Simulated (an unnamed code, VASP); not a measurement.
# Cross-check of Si (Fd-3m) between VASP and the unnamed code

Aim: how closely do two programs agree when they are given the same cell, functional and k mesh? The cell is taken from a series of runs on this material, whose earlier steps may have relaxed, scaled, displaced or heated it; both programs get it as it stands.

Method: plane waves, with VASP 6.6.1 beside it; PBE, in the unnamed code.

### Step 1. Set-up

It takes space group Fd-3m (No. 227, cubic). The conventional cell has a = 5.470 Å, b = 5.470 Å, c = 5.470 Å, α = 90.00°, β = 90.00°, γ = 90.00°. Nearest to Si lie 4 Si at 2.37 Å.

### Step 2. VASP: single point, PBE

A single point takes one fixed geometry, so differences don't come from the geometry; what else differs is listed under the comparison.

Lines of VASP's logs that name or quote its potential files are left out.

INCAR reads:

```
SYSTEM = Si
PREC = Accurate
ENCUT = 400
EDIFF = 1E-06
NELM = 120
ISMEAR = -1
SIGMA = 0.01
LREAL = .FALSE.
ALGO = Normal
GGA = PE
NBANDS = 24
LORBIT = 11
LWAVE = .FALSE.
LCHARG = .FALSE.
ISIF = 2
LASPH = .TRUE.
GGA_COMPAT = .FALSE.
EFERMI = MIDGAP
```

POSCAR reads:

```
Si
1.0
    5.4697841300      0.0000000000      0.0000000000
    0.0000000000      5.4697841300      0.0000000000
    0.0000000000      0.0000000000      5.4697841300
Si
8
Direct
    0.0000000000      0.0000000000      0.0000000000
    0.0000000000      0.5000000000      0.5000000000
    0.5000000000      0.0000000000      0.5000000000
    0.5000000000      0.5000000000      0.0000000000
    0.2500000000      0.2500000000      0.2500000000
    0.2500000000      0.7500000000      0.7500000000
    0.7500000000      0.2500000000      0.7500000000
    0.7500000000      0.7500000000      0.2500000000
```

KPOINTS reads:

```
Automatic mesh
0
Gamma
1 1 1
0 0 0
```

The projector-augmented-wave data sets are Si (PBE family, release 64).

The run is started by

```console
> mpirun -np 8 vasp_gam
```

Numbers of over 12 decimals in the logs are rounded to 6 here.

What it wrote:

```text
[banner, memory and clock lines left out]
running    8 mpi-ranks, on    1 nodes
 distrk:  each k-point on    8 cores,    1 groups
 distr:  one band on    1 cores,    8 groups

 POSCAR found type information on POSCAR Si
 POSCAR found :  1 types and       8 ions
|                                                                             |
|           W    W    AA    RRRRR   N    N  II  N    N   GGGG   !!!           |
|           W    W   A  A   R    R  NN   N  II  NN   N  G    G  !!!           |
|           W    W  A    A  R    R  N N  N  II  N N  N  G       !!!           |
|           W WW W  AAAAAA  RRRRR   N  N N  II  N  N N  G  GGG   !            |
|           WW  WW  A    A  R   R   N   NN  II  N   NN  G    G                |
|           W    W  A    A  R    R  N    N  II  N    N   GGGG   !!!           |
|                                                                             |
|     For optimal performance we recommend to set                             |
|       NCORE = 2 up to number-of-cores-per-socket                            |
|     NCORE specifies how many cores store one orbital (NPAR=cpu/NCORE).      |
|     This setting can greatly improve the performance of VASP for DFT.       |
|     The default, NCORE=1 might be grossly inefficient on modern             |
|     multi-core architectures or massively parallel machines. Do your [...]  |
|     Unfortunately you need to use the default for GW and RPA                |
|     calculations (for HF NCORE is supported but not extensively tested      |
|     yet).                                                                   |
|                                                                             |

 LDA part: xc-table for (Slater+PW92), standard interpolation
 POSCAR, INCAR and KPOINTS ok, starting setup
 FFT: planning ... GRIDC
 FFT: planning ... GRID_SOFT
 FFT: planning ... GRID
 WAVECAR not read
 entering main loop
       N       E                     dE             d eps       ncg     rms          rms(c)
DAV:   1     0.143699857304E+03    0.14370E+03   -0.11701E+04    48   0.907E+02
DAV:   2    -0.204760497403E+02   -0.16418E+03   -0.13734E+03    72   0.162E+02
DAV:   3    -0.345050040158E+02   -0.14029E+02   -0.12970E+02    64   0.451E+01
DAV:   4    -0.347796083395E+02   -0.27460E+00   -0.27394E+00    56   0.721E+00
DAV:   5    -0.347858029944E+02   -0.61947E-02   -0.61931E-02    72   0.109E+00    0.109E+01
DAV:   6    -0.337524816956E+02    0.10333E+01   -0.51408E-01    48   0.285E+00    0.681E+00
DAV:   7    -0.333432579721E+02    0.40922E+00   -0.11934E+00    48   0.460E+00    0.601E-01
DAV:   8    -0.333717807774E+02   -0.28523E-01   -0.55495E-02    64   0.107E+00    0.131E-01
DAV:   9    -0.333745221631E+02   -0.27414E-02   -0.23834E-03    48   0.265E-01    0.133E-01
DAV:  10    -0.333750556484E+02   -0.53349E-03   -0.52636E-04    48   0.127E-01    0.385E-02
DAV:  11    -0.333750524985E+02    0.31499E-05   -0.92834E-06    72   0.161E-02    0.151E-02
DAV:  12    -0.333750538976E+02   -0.13991E-05   -0.87474E-07    32   0.620E-03    0.467E-03
DAV:  13    -0.333750537587E+02    0.13890E-06   -0.17383E-07    24   0.250E-03
   1 F= -.33375054E+02 E0= -.33375054E+02  d E =-.425142E-13
```

From OUTCAR (step 2):

```text
ion  position               nearest neighbor table
   1  0.000  0.000  0.000-   5 2.37   6 2.37   7 2.37   8 2.37
   2  0.000  0.500  0.500-   5 2.37   6 2.37   7 2.37   8 2.37
   3  0.500  0.000  0.500-   5 2.37   6 2.37   7 2.37   8 2.37
   4  0.500  0.500  0.000-   5 2.37   6 2.37   7 2.37   8 2.37
   5  0.250  0.250  0.250-   1 2.37   2 2.37   3 2.37   4 2.37
   6  0.250  0.750  0.750-   1 2.37   2 2.37   3 2.37   4 2.37
   7  0.750  0.250  0.750-   1 2.37   2 2.37   3 2.37   4 2.37
   8  0.750  0.750  0.250-   1 2.37   2 2.37   3 2.37   4 2.37

  LATTYP: Found a simple cubic cell.
 ALAT       =     5.4697841300

 Subroutine GETGRP returns: Found 48 space group operations
 (whereof 24 operations were pure point group operations)

The static configuration has the point symmetry T_d .
 The point group associated with its full space group is O_h .

 Found      1 irreducible k-points:

   k-points           NKPTS =      1   k-points in BZ     NKDIM =      1   number of bands    NBANDS=     24

   dimension x,y,z NGX =    36 NGY =   36 NGZ =   36
   dimension x,y,z NGXF=    72 NGYF=   72 NGZF=   72

   ENCUT  =  400.0 eV  29.40 Ry    5.42 a.u.   8.92  8.92  8.92*2*pi/ulx,y,z

   NELECT =      32.0000    total number of electrons

 k-points in reciprocal lattice and weights: Automatic mesh
   0.00000000  0.00000000  0.00000000       1.000

 average (electrostatic) potential at core
       1 -82.9666       2 -82.9666       3 -82.9666       4 -82.9666       5 -82.9666
       6 -82.9666       7 -82.9666       8 -82.9666

 E-fermi :   6.2603

 k-point     1 :       0.0000    0.0000    0.0000
  band No.  band energies     occupation
    ...
     12       3.0725      2.00000
     13       3.0725      2.00000
     14       5.9344      2.00000
     15       5.9344      2.00000
     16       5.9344      2.00000
     17       6.5862      0.00000
     18       6.5862      0.00000
     19       6.5862      0.00000
     20       6.5862      0.00000
     21       6.5862      0.00000
    ...

  Total        8.6050473      8.6050473      8.6050473      0.0000000      0.0000000      0.0000000
  in kB       84.2467752     84.2467752     84.2467752      0.0000000      0.0000000      0.0000000
  external PRESSURE =      84.2467752 kB  Pullay stress =       0.0000000 kB

  energy-cutoff  :      400.00
  volume of cell :      163.65
      direct lattice vectors                 reciprocal lattice vectors
     5.469784130  0.000000000  0.000000000     0.182822571  0.000000000  0.000000000
     0.000000000  5.469784130  0.000000000     0.000000000  0.182822571  0.000000000
     0.000000000  0.000000000  5.469784130     0.000000000  0.000000000  0.182822571

 POSITION                                       TOTAL-FORCE (eV/Angst)
 -----------------------------------------------------------------------------------
      0.00000      0.00000      0.00000         0.000000     -0.000000      0.000000
      0.00000      2.73489      2.73489         0.000000      0.000000      0.000000
      2.73489      0.00000      2.73489         0.000000     -0.000000      0.000000
      2.73489      2.73489      0.00000         0.000000     -0.000000      0.000000
      1.36745      1.36745      1.36745        -0.000000      0.000000     -0.000000
      1.36745      4.10234      4.10234        -0.000000      0.000000     -0.000000
      4.10234      1.36745      4.10234        -0.000000     -0.000000     -0.000000
      4.10234      4.10234      1.36745        -0.000000      0.000000     -0.000000
 -----------------------------------------------------------------------------------
    total drift:                               -0.000000      0.000000      0.000000

  FREE ENERGIE OF THE ION-ELECTRON SYSTEM (eV)
  ---------------------------------------------------
  free  energy   TOTEN  =       -33.3750537587 eV

  energy  without entropy=      -33.3750537587  energy(sigma->0) =      -33.37505376

 total charge
# of ion       s       p       d       tot
------------------------------------------
    1        0.678   1.028   0.000   1.706
    2        0.678   1.028   0.000   1.706
    3        0.678   1.028   0.000   1.706
    4        0.678   1.028   0.000   1.706
    5        0.678   1.028   0.000   1.706
    6        0.678   1.028   0.000   1.706
    7        0.678   1.028   0.000   1.706
    8        0.678   1.028   0.000   1.706
--------------------------------------------------
tot          5.424   8.222   0.000  13.646
```

The run ends at a pressure of 8.42 GPa.

### Step 3. The unnamed code: single point, PBE

The unnamed code runs on its default PAW (the set named soft_2) files.

The same cell, functional, mesh and smearing now go to the unnamed code.

input.yaml reads:

```yaml
crystal:
  lattice:
    - [5.46978413, 0.0, 0.0]
    - [0.0, 5.46978413, 0.0]
    - [0.0, 0.0, 5.46978413]
  atoms:
    - { symbol: Si, position: [0.0, 0.0, 0.0] }
    - { symbol: Si, position: [0.0, 0.5, 0.5] }
    - { symbol: Si, position: [0.5, 0.0, 0.5] }
    - { symbol: Si, position: [0.5, 0.5, 0.0] }
    - { symbol: Si, position: [0.25, 0.25, 0.25] }
    - { symbol: Si, position: [0.25, 0.75, 0.75] }
    - { symbol: Si, position: [0.75, 0.25, 0.75] }
    - { symbol: Si, position: [0.75, 0.75, 0.25] }
  supercell: [2, 2, 2]
basis:
  ecutwfc: 420.0
  ecutrho_ratio: 4
  xc_grid: 2
  fft_grid_basis: typed
  precision: f64
kpoints:
  mp_grid: { grid: [1, 1, 1] }
hamiltonian:
  pseudopotentials: { kind: paw }
scf:
  max_iter: 80
  self_checks: high
  occupations: { method: fermi_dirac, width: 0.01 }
checkpoint:
  write: "../host.relax.run"
  compress: false
  write_wavefunctions: true
  write_every: 100000
```

The run is started by

```console
> dft run input.yaml --threads 4 --pin off --max-ram 9420MiB --backend cpu --events-out ev --progress --plain --runs-dir out
```

What it wrote:

```text
Engine: dft, aarch64-unknown-linux-gnu
Pseudopotentials: kind: paw
Pseudopotential: Si, paw, valence charge 4, recommended cutoff 420 eV (normal), Si.paw
Functional definition: PBE
  parameter kappa = 0.804
  parameter beta = 0.066725
  exchange = pbe_x(kappa = kappa, mu = beta*pi^2/3)
  correlation = pbe_c(beta = beta)
Crystal: 64 atoms, lattice volume = 1309.184 Å³
Basis set: ecut = 420 eV, 25677 PW (Γ), exchange–correlation on 150×150×150 points (8 copies of the dense FFT grid, shifted against one another)
Bands: 192, of which v1, the nominal top of the filled ones, is band 128 counted from 1 (127 counted from 0)
Symmetry: 1536 space group operations
Space group: Fd-3m (ITA 227), of the structure as read, at distance tolerance 1.1e-4 Å
k-points: 1
Non-local potential: Si, projectors of the file, l = 0: 2, l = 1: 2, l = 2: 2
PAW form: soft (Blöchl's): semilocal exchange-correlation on the pseudo side does not see the compensation charge
PAW one-centre angular grid: Si, 110 points (default); XC on 64 Gauss nodes
Initial density: superposition of atomic densities (neutral atoms: chi_scale 0, normalization atom), corrected by the library's trained network
Initial wavefunctions: pseudopotential atomic-orbital guess
Functional: x = pbe(κ = 0.804, μ = 0.219515), c = pbe(β = 0.066725)
SCF iter   1: F=—  HF=-40685.174627 eV  |F-HF|=—  |Δ(HF+E_count)|=         —  Δρ=1.85e-3  dr2=7.14e-2  ethr=1.77e-3  ⟨swp⟩=6.0  Hψ=817  notcnv=0  defer=20
preconditioner: auto → Resta (q_TF=auto, 2.079 Å⁻¹)  ε∞=5.3  [insulator: Δε(μ)=0.749 eV  Ē_g=7.932 eV  σ=0.010 eV  W_gap=1.00  n_scr=202 (ndim 8)  ℏωp=16.4 eV  f_vac=0.000  D(μ)=0.00/eV (n_scr^D=0)  ε∞_Penn≈5.3]
SCF iter   2: F=—  HF=-40685.164724 eV  |F-HF|=—  |Δ(HF+E_count)|=   9.90e-3  Δρ=1.15e-3  dr2=2.95e-2  ethr=2.79e-5  ⟨swp⟩=2.0  Hψ=224  notcnv=0  defer=48
SCF iter   3: F=—  HF=-40685.159354 eV  |F-HF|=—  |Δ(HF+E_count)|=   5.37e-3  Δρ=2.25e-4  dr2=3.77e-4  ethr=1.15e-5  ⟨swp⟩=2.0  Hψ=227  notcnv=0  defer=58
SCF iter   4: F=—  HF=-40685.159858 eV  |F-HF|=—  |Δ(HF+E_count)|=   5.05e-4  Δρ=5.01e-5  dr2=6.62e-5  ethr=1.47e-7  ⟨swp⟩=2.0  Hψ=227  notcnv=0  defer=58
SCF iter   5: F=—  HF=-40685.159920 eV  |F-HF|=—  |Δ(HF+E_count)|=   6.20e-5  Δρ=9.30e-6  dr2=2.00e-6  ethr=2.59e-8  ⟨swp⟩=2.0  Hψ=259  notcnv=0  defer=58
SCF iter   6: F=-40685.159922 eV  HF=-40685.159922 eV  |F-HF|=1.96e-8  |Δ(HF+E_count)|=   1.99e-6  Δρ=1.20e-6  dr2=2.74e-8  ethr=3.91e-11  ⟨swp⟩=31.0  Hψ=1592  notcnv=0
SCF 1 converged in 6 iterations: F = -40685.159922 eV  dr2 = 2.74e-8
  greatest PAW one-centre occupation: 0.624 electrons in one spin orbital (limit 2), on the Si atom at site 63 (counted from 0), in its partial waves of l = 0
SCF converged after 6 iterations
Free energy (F): -40685.159922 eV
Harris-Foulkes:  -40685.159922 eV  (|F-HF|=1.96e-8)
Internal energy: -40685.159922 eV  (E = F + TS)
E sigma→0 (E₀):  -40685.159922 eV
Fermi energy:    6.417637 eV
--- Per-component energies (eV) ---
  E_band       = 274.450441
  E_kinetic    = 2587.044347
  E_local      = -1814.884052  (includes V_loc(G=0)·N_el)
  E_nonlocal   = 1652.844695
  E_hartree    = 497.585016
  E_xc         = -3525.689314
  E_vxc        = -2983.904966  (∫ρ·V_xc dr)
  E_paw        = -32821.297903  (= ΣΔE_a)
  E_vpaw       = -161.814020  (= ΣTr[D̂ρ^β])
  E_aug_tail   = 0.000399  (compensation charges beyond the density's cutoff)
  E_ewald      = -7260.763111
  E_smearing   = -0.000000  (= −TS)
  E_closure    = -0.000000  (closes the sum)
  Σ components = -40685.159922   (vs F -40685.159922, Δ=0.00e0)
--- Band table (eV) ---
  k-point 0: bands = [... 124 lower, 4.8717, 6.0562, 6.0562, 6.0562, 6.7860, 6.7860, 6.7860, 6.7860, ... 60 higher]
```

The job ended after 10 s (4 threads of Arm Neoverse V2, shared host; peak memory 0.91 GiB).

### Step 4. Side by side

Known differences besides the potentials themselves: the data sets hold 256 valence electrons in the unnamed code (on its default PAW (the set named soft_2) files) and 32 in VASP; the cutoff is 420 eV in the unnamed code and 400 eV in VASP. Total energies have different zeros and are not compared.

Compared:

```csv
quantity,unnamed code,VASP,difference
gap on the k mesh (eV),0.730,0.652,+0.078
```

A gap on the mesh is an upper bound, since the band edges may lie between its points.

### Step 5. What came out

```json
{"difference in gap on the k mesh (single point, PBE)": "0.078 eV"}
```

The difference in gap on the k mesh is 0.078 eV (single point, PBE), at about the 0.08 eV picked in this series as the mark of a large difference. The data sets hold unlike numbers of valence electrons (256 in the unnamed code and 32 in VASP), so part of the differences may come from the potentials. Such differences can come from data sets, numerical settings and the points named under the comparisons, not from the functional's error against experiment.

### Correction: unlike cells in the two programs

The unnamed code's input asks for a 2×2×2 supercell, so it ran 64 atoms, while VASP's single point in step 2 had the cell of 8. Both took the Γ point alone, which in the supercell is as good as a 2×2×2 mesh in the small cell. So the two runs had neither the same cell nor the same sampling, whatever is said above.

Below, "first run" is VASP's single point in step 2. The rerun gives VASP the same supercell. As a test, the small cell also runs on a 2×2×2 mesh, which samples the same states. Changes from the first run's INCAR to the rerun's:

```diff
-NBANDS = 24
+NBANDS = 160
```

Started by `mpirun -np 8 vasp_gam`, the last run ends with:

```text
DAV:  12    -0.340508741267E+03   -0.25967E-04   -0.30888E-05   360   0.119E-02    0.172E-02
DAV:  13    -0.340508732680E+03    0.85874E-05   -0.45834E-06   288   0.345E-03    0.145E-03
DAV:  14    -0.340508732413E+03    0.26720E-06   -0.13591E-07   184   0.818E-04
   1 F= -.34050873E+03 E0= -.34050873E+03  d E =-.106901E-14
```

The runs side by side:

| run | atoms | k mesh | gap (eV) | pressure (GPa) |
| --- | --- | --- | --- | --- |
| first run | 8 | 1×1×1 | 0.652 | 8.42 |
| the same again | 8 | 1×1×1 | 0.652 | 8.42 |
| test | 8 | 2×2×2 | 0.732 | 0.73 |
| rerun | 64 | 1×1×1 | 0.732 | 0.72 |

The first run was on 8 MPI ranks of AMD EPYC 7R43 (Zen 3), shared host. The later ones used another build of VASP 6.6.1, on AMD EPYC (Zen 3 and Zen 4) in virtual machines on shared hosts, so their times compare only roughly.

The test and the rerun agree within 0.001 eV and 0.01 GPa. The gap goes from 0.652 to 0.732 eV (+12.3 %) and the pressure goes from 8.42 to 0.72 GPa. The differences given above for this pair mix in that of the cells, so they don't measure the programs, and the verdicts and causes drawn from them don't hold. The unlike counts of valence electrons named above are those of the two cells, not of the data sets: VASP's supercell has 256, as the unnamed code's does.

Beside the unnamed code, whose run is unchanged (differences are the unnamed code less VASP):

| quantity | unnamed code | VASP, first | VASP, rerun | difference, first | difference, rerun |
| --- | --- | --- | --- | --- | --- |
| gap (eV) | 0.730 | 0.652 | 0.732 | +0.078 | -0.002 |

The rerun lies clearly closer to the unnamed code, so VASP's set-up was at least part of the first difference there.

[Lines on the potential files, build, host, timing and source positions are cut from VASP's logs without a mark.]

[Logs are printed without paths, hosts, clocks, repeated set-up lines and the standing remarks that a program may print on its own settings, such as how far it seeks lower states.]

[Hosts, paths, dates, database ids (printed as entryN), source tags and the programs' standing remarks are cut or masked in the printed files.]

[VASP runs that did not converge can be left out without a line of their own.]
